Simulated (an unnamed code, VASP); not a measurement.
# Cross-check of ZrS2 between VASP and the unnamed code, part 2 of 2

Aim: how closely do two programs agree when they are given the same cell, functional and k mesh?

VASP 6.6.1 and the unnamed code.

So far: The starting structure; the unnamed code: G0W0 gap, PBE.

## (3) VASP: G0W0 gap, PBE

Level of this step: G0W0 on PBE; plane waves and PAW (Zr_sv_GW, S_GW) (VASP).

The same cell, functional and mesh now go to VASP, with its own data sets and cutoff.

Lines of VASP's logs that name or quote its potential files are left out.

INCAR

```
SYSTEM = ZrS2
PREC = Accurate
ENCUT = 370
ISMEAR = 0
SIGMA = 0.01
LREAL = .FALSE.
GGA = PE
NBANDS = 280
LASPH = .TRUE.
ALGO = EVGW0
NELMGW = 1
ENCUTGW = 150
NOMEGA = 48
PRECFOCK = Fast
NBANDSGW = 24
LWAVE = .FALSE.
LCHARG = .FALSE.
```

POSCAR

```
ZrS2
1.0
    3.5936990502      0.0000000000      0.0000000000
   -1.7968495251      3.1122346710      0.0000000000
    0.0000000000      0.0000000000      5.8500000000
Zr S
1 2
Direct
    0.0000000000      0.0000000000      0.0000000000
    0.6666666667      0.3333333333      0.7494213468
    0.3333333333      0.6666666667      0.2505786532
```

KPOINTS

```
Automatic mesh
0
Gamma
6 6 4
0 0 0
```

Potentials, in the order of the species: Zr_sv_GW and S_GW (PBE family, release 64).

Run with:

```sh
> mpirun -np 8 vasp_std
```

Numbers of over 12 decimals in the logs are rounded to 6 here.

The log of the run:

```text
[banner, memory and clock lines left out]
running    8 mpi-ranks, on    1 nodes
 distrk:  each k-point on    8 cores,    1 groups
 distr:  one band on    1 cores,    8 groups

 POSCAR found type information on POSCAR ZrS
 POSCAR found :  2 types and       3 ions
|                                                                             |
|           W    W    AA    RRRRR   N    N  II  N    N   GGGG   !!!           |
|           W    W   A  A   R    R  NN   N  II  NN   N  G    G  !!!           |
|           W    W  A    A  R    R  N N  N  II  N N  N  G       !!!           |
|           W WW W  AAAAAA  RRRRR   N  N N  II  N  N N  G  GGG   !            |
|           WW  WW  A    A  R   R   N   NN  II  N   NN  G    G                |
|           W    W  A    A  R    R  N    N  II  N    N   GGGG   !!!           |
|                                                                             |
|     For optimal performance we recommend to set                             |
|       NCORE = 2 up to number-of-cores-per-socket                            |
|     NCORE specifies how many cores store one orbital (NPAR=cpu/NCORE).      |
|     This setting can greatly improve the performance of VASP for DFT.       |
|     The default, NCORE=1 might be grossly inefficient on modern             |
|     multi-core architectures or massively parallel machines. Do your [...]  |
|     Unfortunately you need to use the default for GW and RPA                |
|     calculations (for HF NCORE is supported but not extensively tested      |
|     yet).                                                                   |
|                                                                             |

|                                                                             |
|           W    W    AA    RRRRR   N    N  II  N    N   GGGG   !!!           |
|           W    W   A  A   R    R  NN   N  II  NN   N  G    G  !!!           |
|           W    W  A    A  R    R  N N  N  II  N N  N  G       !!!           |
|           W WW W  AAAAAA  RRRRR   N  N N  II  N  N N  G  GGG   !            |
|           WW  WW  A    A  R   R   N   NN  II  N   NN  G    G                |
|           W    W  A    A  R    R  N    N  II  N    N   GGGG   !!!           |
|                                                                             |
|     The default for ENCUTGWSOFT is different in this version of VASP.       |
|     please manually set ENCUTGWSOFT =150 in the INCAR file.                 |
|                                                                             |

 LDA part: xc-table for (Slater+PW92), standard interpolation
 found WAVECAR, reading the header
 POSCAR, INCAR and KPOINTS ok, starting setup
 FFT: planning ... GRIDC
 FFT: planning ... GRID_SOFT
 FFT: planning ... GRID
 reading WAVECAR
 the WAVECAR file was read successfully
 initial charge from wavefunction

 The Fermi energy was updated, please check that it is located mid-gap
 values below the HOMO (VB) or above the LUMO (CB) will cause erroneous energies
 E-fermi :   5.4252

 calculate exact exchange contribution
 the WAVEDER file was read successfully
|                                                                             |
|           W    W    AA    RRRRR   N    N  II  N    N   GGGG   !!!           |
|           W    W   A  A   R    R  NN   N  II  NN   N  G    G  !!!           |
|           W    W  A    A  R    R  N N  N  II  N N  N  G       !!!           |
|           W WW W  AAAAAA  RRRRR   N  N N  II  N  N N  G  GGG   !            |
|           WW  WW  A    A  R   R   N   NN  II  N   NN  G    G                |
|           W    W  A    A  R    R  N    N  II  N    N   GGGG   !!!           |
|                                                                             |
|     Automatic setting of frequency mesh for GW failed. Frequency mesh       |
|     properly not suitable for determining QP energies. Consider             |
|     increasing number of kpoints.                                           |
|                                                                             |

energies w=
    0.000    0.000    0.735    0.000    1.468    0.000    2.194    0.000
    2.912    0.000    3.619    0.000    4.315    0.000    4.998    0.000
    5.668    0.000    6.326    0.000    6.972    0.000    7.607    0.000
    8.234    0.000    8.853    0.000    9.467    0.000   10.077    0.000
   10.687    0.000   11.299    0.000   11.916    0.000   12.540    0.000
   13.175    0.000   13.824    0.000   14.492    0.000   15.182    0.000
   15.900    0.000   16.653    0.000   17.445    0.000   18.287    0.000
   19.185    0.000   20.153    0.000   21.204    0.000   22.355    0.000
   23.627    0.000   25.048    0.000   26.652    0.000   28.484    0.000
   30.605    0.000   33.098    0.000   36.078    0.000   39.714    0.000
   44.252    0.000   50.086    0.000   57.860    0.000   68.726    0.000
   84.955    0.000  111.739    0.000  164.106    0.000  311.217    0.000
 responsefunction array rank=     288
 LDA part: xc-table for (Slater+PW92), standard interpolation

 allocating   6 responsefunctions rank=   288
 shmem allocating  48 responsefunctions rank=   288
 response function shared by NCSHMEM nodes    1
 Doing            6  frequencies on each core in blocks of           48
NQ=   1    0.0000    0.0000    0.0000,
|.........|.........|.........|.........|.........|.........|.........|.........
 performed       1248000 updates of chi_q(r,r)
[... 18 lines left out ...]
|.........|.........|.........|.........|.........|.........|.........|.........
 performed      13229000 updates of chi_q(r,r)
 total number of BLAS operations       7966.20 Gflops
NQ=   7    0.3333    0.3333    0.0000,
|.........|.........|.........|.........|.........|.........|.........|.........
 performed      14746000 updates of chi_q(r,r)
 total number of BLAS operations       8931.66 Gflops
NQ=   8    0.0000    0.0000    0.2500,
|.........|.........|.........|.........|.........|.........|.........|.........
 performed      16263000 updates of chi_q(r,r)
 total number of BLAS operations       9897.13 Gflops
NQ=   9    0.1667   -0.0000    0.2500,
|.........|.........|.........|.........|.........|.........|.........|.........
 performed      18721000 updates of chi_q(r,r)
 total number of BLAS operations      11395.28 Gflops
NQ=  10    0.0000    0.1667    0.2500,
|.........|.........|.........|.........|.........|.........|.........|.........
 performed      21152000 updates of chi_q(r,r)
 total number of BLAS operations      12877.05 Gflops
NQ=  11    0.3333    0.0000    0.2500,
|.........|.........|.........|.........|.........|.........|.........|.........
 performed      23610000 updates of chi_q(r,r)
 total number of BLAS operations      14353.56 Gflops
NQ=  12    0.0000    0.3333    0.2500,
|.........|.........|.........|.........|.........|.........|.........|.........
 performed      26041000 updates of chi_q(r,r)
 total number of BLAS operations      15813.93 Gflops
NQ=  13    0.5000    0.0000    0.2500,
|.........|.........|.........|.........|.........|.........|.........|.........
 performed      28499000 updates of chi_q(r,r)
 total number of BLAS operations      17226.49 Gflops
NQ=  14    0.1667    0.1667    0.2500,
|.........|.........|.........|.........|.........|.........|.........|.........
 performed      31360000 updates of chi_q(r,r)
 total number of BLAS operations      18983.01 Gflops
NQ=  15    0.3333    0.1667    0.2500,
|.........|.........|.........|.........|.........|.........|.........|.........
 performed      34221000 updates of chi_q(r,r)
 total number of BLAS operations      20627.25 Gflops
NQ=  16   -0.1667    0.5000    0.2500,
|.........|.........|.........|.........|.........|.........|.........|.........
 performed      37082000 updates of chi_q(r,r)
 total number of BLAS operations      22271.48 Gflops
NQ=  17    0.3333    0.3333    0.2500,
|.........|.........|.........|.........|.........|.........|.........|.........
 performed      38760000 updates of chi_q(r,r)
 total number of BLAS operations      23250.59 Gflops
NQ=  18    0.0000    0.0000    0.5000,
|.........|.........|.........|.........|.........|.........|.........|.........
 performed      40008000 updates of chi_q(r,r)
 total number of BLAS operations      24079.21 Gflops
NQ=  19    0.1667   -0.0000    0.5000,
|.........|.........|.........|.........|.........|.........|.........|.........
 performed      42466000 updates of chi_q(r,r)
 total number of BLAS operations      25621.10 Gflops
NQ=  20    0.3333    0.0000    0.5000,
|.........|.........|.........|.........|.........|.........|.........|.........
 performed      44924000 updates of chi_q(r,r)
 total number of BLAS operations      27097.61 Gflops
NQ=  21    0.5000    0.0000    0.5000,
|.........|.........|.........|.........|.........|.........|.........|.........
 performed      46670000 updates of chi_q(r,r)
 total number of BLAS operations      28100.88 Gflops
NQ=  22    0.1667    0.1667    0.5000,
|.........|.........|.........|.........|.........|.........|.........|.........
 performed      49128000 updates of chi_q(r,r)
 total number of BLAS operations      29620.82 Gflops
NQ=  23    0.3333    0.1667    0.5000,
|.........|.........|.........|.........|.........|.........|.........|.........
 performed      51989000 updates of chi_q(r,r)
 total number of BLAS operations      31314.50 Gflops
NQ=  24    0.3333    0.3333    0.5000,
|.........|.........|.........|.........|.........|.........|.........|.........
 performed      53506000 updates of chi_q(r,r)
 total number of BLAS operations      32122.62 Gflops
 resolving degeneracies of screened two electron integrals

 calculate QP shifts <psi_nk| G(iteration)W_0 |psi_nk>: iteration 1
 entering main loop
```

OUTCAR, selected parts (step 3):

```text
ion  position               nearest neighbor table
   1  0.000  0.000  0.000-
   2  0.667  0.333  0.749-
   3  0.333  0.667  0.251-

  LATTYP: Found a hexagonal cell.
 ALAT       =     3.5936990502
 C/A-ratio  =     1.6278491655

 Subroutine GETGRP returns: Found 12 space group operations
 (whereof 12 operations were pure point group operations)

The static configuration has the point symmetry D_3d.

 Found     24 irreducible k-points:

   k-points           NKPTS =     24   k-points in BZ     NKDIM =    144   number of bands    NBANDS=    280

   dimension x,y,z NGX =    24 NGY =   24 NGZ =   40
   dimension x,y,z NGXF=    48 NGYF=   48 NGZF=   80

   ENCUT  =  370.0 eV  27.19 Ry    5.21 a.u.   5.64  5.64  9.18*2*pi/ulx,y,z

   NELECT =      24.0000    total number of electrons

  energy-cutoff  :      370.00
  volume of cell :       65.43
      direct lattice vectors                 reciprocal lattice vectors
     3.593699050  0.000000000  0.000000000     0.278264815  0.160656266  0.000000000
    -1.796849525  3.112234671  0.000000000     0.000000000  0.321312531  0.000000000
     0.000000000  0.000000000  5.850000000     0.000000000  0.000000000  0.170940171

 k-points in reciprocal lattice and weights: Automatic mesh
   0.00000000  0.00000000  0.00000000       0.007
   0.16666667 -0.00000000  0.00000000       0.042
   0.33333333  0.00000000  0.00000000       0.042
   0.50000000  0.00000000  0.00000000       0.021
   0.16666667  0.16666667  0.00000000       0.042
   0.33333333  0.16666667  0.00000000       0.083
   0.33333333  0.33333333  0.00000000       0.014
   0.00000000  0.00000000  0.25000000       0.014
   0.16666667 -0.00000000  0.25000000       0.042
[...]
0.33333333  0.16666667  0.50000000       0.083
   0.33333333  0.33333333  0.50000000       0.014

 E-fermi :   5.4252

 QP shifts <psi_nk| G(iteration)W_0 |psi_nk>: iteration 1
 for sc-GW calculations column KS-energies equals QP-energies in previous step
 and V_xc(KS)=  KS-energies - (<T + V_ion + V_H > + <T+V_H+V_ion>^1  + <V_x>^1)
 k-point   1 :       0.0000    0.0000    0.0000
  band No.  KS-energies  QP-energies   sigma(KS)   V_xc(KS)     V^pw_x(r,r')   Z            occupation Imag(sigma)
    ...
      9       2.2585       1.6813     -14.4660     -13.6777     -16.7058       0.7322       2.0000       0.3620
     10       5.0124       4.4189     -14.5630     -13.7721     -15.9216       0.7503       2.0000       0.1976
     11       5.0124       4.4189     -14.5630     -13.7721     -15.9216       0.7503       2.0000       0.1976
     12       5.0467       4.4465     -14.3512     -13.5460     -15.7587       0.7455       2.0000       0.2073
     13       6.6505       7.2155     -13.2309     -13.9808      -8.4465       0.7533       0.0000      -0.2715
     14       6.6505       7.2155     -13.2309     -13.9808      -8.4465       0.7533       0.0000      -0.2715
     15       7.2779       7.7992     -12.8032     -13.5032      -7.9079       0.7446       0.0000      -0.3159
     16       9.9746      10.5841     -13.6199     -14.4307      -9.0295       0.7517       0.0000      -0.3135
    ...

 k-point   2 :       0.1667   -0.0000    0.0000
  band No.  KS-energies  QP-energies   sigma(KS)   V_xc(KS)     V^pw_x(r,r')   Z            occupation Imag(sigma)
    ...
      9       2.4175       1.8356     -14.5264     -13.7317     -16.7492       0.7322       2.0000       0.3523
     10       3.4715       2.8488     -13.9023     -13.0645     -15.6164       0.7432       2.0000       0.2702
     11       4.3717       3.8084     -14.2805     -13.5272     -15.5952       0.7478       2.0000       0.2104
     12       4.9506       4.3592     -14.3415     -13.5455     -15.8194       0.7429       2.0000       0.2130
     13       6.6247       7.1122     -12.8845     -13.5308      -8.3636       0.7542       0.0000      -0.2602
     14       7.3972       7.9347     -13.4990     -14.2186      -8.5954       0.7469       0.0000      -0.3107
     15       7.6471       8.1661     -13.0130     -13.7086      -8.0566       0.7461       0.0000      -0.3299
     16       9.7229      10.2845     -13.0027     -13.7397      -8.3844       0.7620       0.0000      -0.2931
    ...

 k-point   3 :       0.3333    0.0000    0.0000
  band No.  KS-energies  QP-energies   sigma(KS)   V_xc(KS)     V^pw_x(r,r')   Z            occupation Imag(sigma)
    ...
      9       2.1731       1.4400     -13.7312     -12.7326     -16.2887       0.7342       2.0000       0.4016
     10       2.5698       1.9887     -14.5592     -13.7655     -16.7813       0.7321       2.0000       0.3469
     11       3.8755       3.2284     -14.1563     -13.2851     -15.8858       0.7428       2.0000       0.2503
     12       3.9054       3.2812     -13.7972     -12.9528     -15.5599       0.7391       2.0000       0.2652
     13       6.2212       6.6330     -12.5783     -13.1230      -8.4095       0.7562       0.0000      -0.2314
     14       8.1663       8.7958     -13.8349     -14.6869      -8.3128       0.7389       0.0000      -0.3821
     15       8.4732       9.0630     -13.5374     -14.3345      -8.0446       0.7399       0.0000      -0.4057
     16      10.5437      11.2320     -14.3042     -15.2252      -9.2935       0.7472       0.0000      -0.3839
    ...

 k-point   4 :       0.5000    0.0000    0.0000
  band No.  KS-energies  QP-energies   sigma(KS)   V_xc(KS)     V^pw_x(r,r')   Z            occupation Imag(sigma)
    ...
      9       2.3973       1.7905     -13.5416     -12.7148     -15.6755       0.7339       2.0000       0.3715
     10       2.5234       1.9427     -14.5071     -13.7126     -16.7545       0.7309       2.0000       0.3525
     11       3.0883       2.3559     -13.4976     -12.5013     -15.7518       0.7352       2.0000       0.3387
     12       3.8424       3.1536     -14.1458     -13.2167     -16.0450       0.7413       2.0000       0.2604
     13       6.0467       6.4314     -12.5531     -13.0611      -8.5356       0.7571       0.0000      -0.2184
     14       8.5402       9.2432     -14.3660     -15.3244      -8.4656       0.7335       0.0000      -0.4219
     15       8.9271       9.6094     -14.2670     -15.1971      -8.2800       0.7336       0.0000      -0.4617
     16      10.9388      11.6633     -14.6041     -15.5779      -9.3032       0.7440       0.0000      -0.4505
    ...

[... 4 further parts left out ...]
```

## (4) Comparison

Known differences besides the PAW data sets themselves: the two programs' PAW sets differ in cores and partial waves, which matters most in GW; the cutoff is 420 eV in the unnamed code and 370 eV in VASP; the unnamed code integrates over frequency by contour deformation, VASP on a grid of NOMEGA points. Total energies have different zeros and are not compared.

Compared:

```
                 quantity  unnamed  VASP  difference
G0W0 gap on the mesh (eV)    1.60  1.76       -0.16
    PBE gap under it (eV)    0.76  0.76        0.00
```

## (5) Further runs

The difference is large enough to ask for its cause, so further runs change the set-up of one program at a time, as the table lists.

```
                                       run  difference in G0W0 gap on the mesh (eV)
                                  as above                                    -0.16
  unnamed's larger PAW set (cutoff 580 eV)                                    -0.18
norm-conserving potentials (cutoff 898 eV)                                    -0.18
```

Wall times of the further runs, in the table's order: the unnamed code 3.7 min and the unnamed code 4.3 min, on 4 threads of Arm Neoverse V1, shared host.

## (6) Outcome

```
difference in G0W0 gap on the mesh (G0W0 gap, PBE) : -0.16 eV
```

The difference in G0W0 gap on the mesh is -0.16 eV (G0W0 gap, PBE), beyond the 0.15 eV picked in this series as the mark of a large difference. For G0W0 gap, PBE: no further run halves the difference in G0W0 gap on the mesh; only the unnamed code's side was varied, and the unnamed code's runs with other potentials lie closer to each other than to VASP, which for this quantity points to VASP's side; this was not tested here. How closely two codes agree says nothing of how well the functional describes the real material.

## Rerun on a finer frequency grid

One thing was left open. The log of VASP's run of step 3 says:

```text
 -----------------------------------------------------------------------------
|                                                                             |
|           W    W    AA    RRRRR   N    N  II  N    N   GGGG   !!!           |
|           W    W   A  A   R    R  NN   N  II  NN   N  G    G  !!!           |
|           W    W  A    A  R    R  N N  N  II  N N  N  G       !!!           |
|           W WW W  AAAAAA  RRRRR   N  N N  II  N  N N  G  GGG   !            |
|           WW  WW  A    A  R   R   N   NN  II  N   NN  G    G                |
|           W    W  A    A  R    R  N    N  II  N    N   GGGG   !!!           |
|                                                                             |
|     Automatic setting of frequency mesh for GW failed. Frequency mesh       |
|     properly not suitable for determining QP energies. Consider             |
|     increasing number of kpoints.                                           |
|                                                                             |
 -----------------------------------------------------------------------------
```

NOMEGA = 48 has to cover frequencies up to 311 eV, and near 10 eV its points are 0.61 eV apart. Its first step, 0.73 eV, is too large beside a starting gap of 0.76 eV. The warning suggests more k points, but the grid itself can be refined on the same mesh. Unless CSHIFT is set, fewer frequencies also mean a wider broadening of the response, and a wide broadening shifts the quasiparticle levels.

The rerun takes more frequencies, sets the end of the grid's dense part (OMEGAMAX), and fixes CSHIFT so that grid and broadening can be tested one at a time. After a fresh ground state and empty bands, the GW step runs with these changes:

```diff
-NOMEGA = 48
+NOMEGA = 384
+MAXMEM = 1400
+OMEGAMAX = 30
+CSHIFT = 0.2
```

MAXMEM only caps each rank's memory. All runs of the test:

| run | NOMEGA | OMEGAMAX (eV) | CSHIFT (eV) | spacing near 10 eV (eV) | grid warning | gap (eV) |
| --- | --- | --- | --- | --- | --- | --- |
| first run | 48 | default | default | 0.61 | yes | 1.760 |
| the same again | 48 | default | default | 0.61 | yes | 1.760 |
| test | 192 | 30 | 0.4 | 0.30 | no | 1.625 |
| test | 192 | 30 | 0.2 | 0.30 | no | 1.599 |
| rerun | 384 | 30 | 0.2 | 0.15 | no | 1.601 |

Doubling the grid from 192 to 384 points moves the gap by 2 meV, and the warning is gone. Halving the broadening from 0.4 to 0.2 eV moves it by 26 meV. So the frequency integration is now good to about 0.03 eV. The first run was on 8 MPI ranks of Intel Xeon Platinum 8488C (Sapphire Rapids), shared host. The new runs used another build of VASP 6.6.1, on 14 MPI ranks of AMD EPYC (Zen 3) in a virtual machine, shared host.

The quasiparticle gap on this mesh is 1.60 eV, not 1.76 eV: the first grid put it 0.16 eV (10 %) too high. The GW correction to the starting gap is +0.84 eV in place of +1.00 eV. The smallest direct gap goes from 2.61 to 2.44 eV. Anything else that rests on VASP's first quasiparticle levels still carries the first grid's error. The reruns keep the bands, response cutoff and k mesh of the first, so they say nothing about convergence in those.

Beside the unnamed code, whose run is unchanged:

| quantity (eV) | unnamed code | VASP, first | VASP, rerun | difference, first | difference, rerun |
| --- | --- | --- | --- | --- | --- |
| G0W0 gap | 1.60 | 1.76 | 1.60 | -0.16 | 0.00 |

The two programs' G0W0 gaps were 0.16 eV apart, and now agree to 0.01 eV. Most of the first difference came from VASP's frequency grid.

[Lines on the potential files, build, host, timing and source positions are cut from VASP's logs without a mark.]

[Logs are printed without paths, hosts, clocks, repeated set-up lines and the standing remarks that a program may print on its own settings, such as how far it seeks lower states.]

[Hosts, paths, dates, database ids (printed as entryN), source tags and the programs' standing remarks are cut or masked in the printed files.]
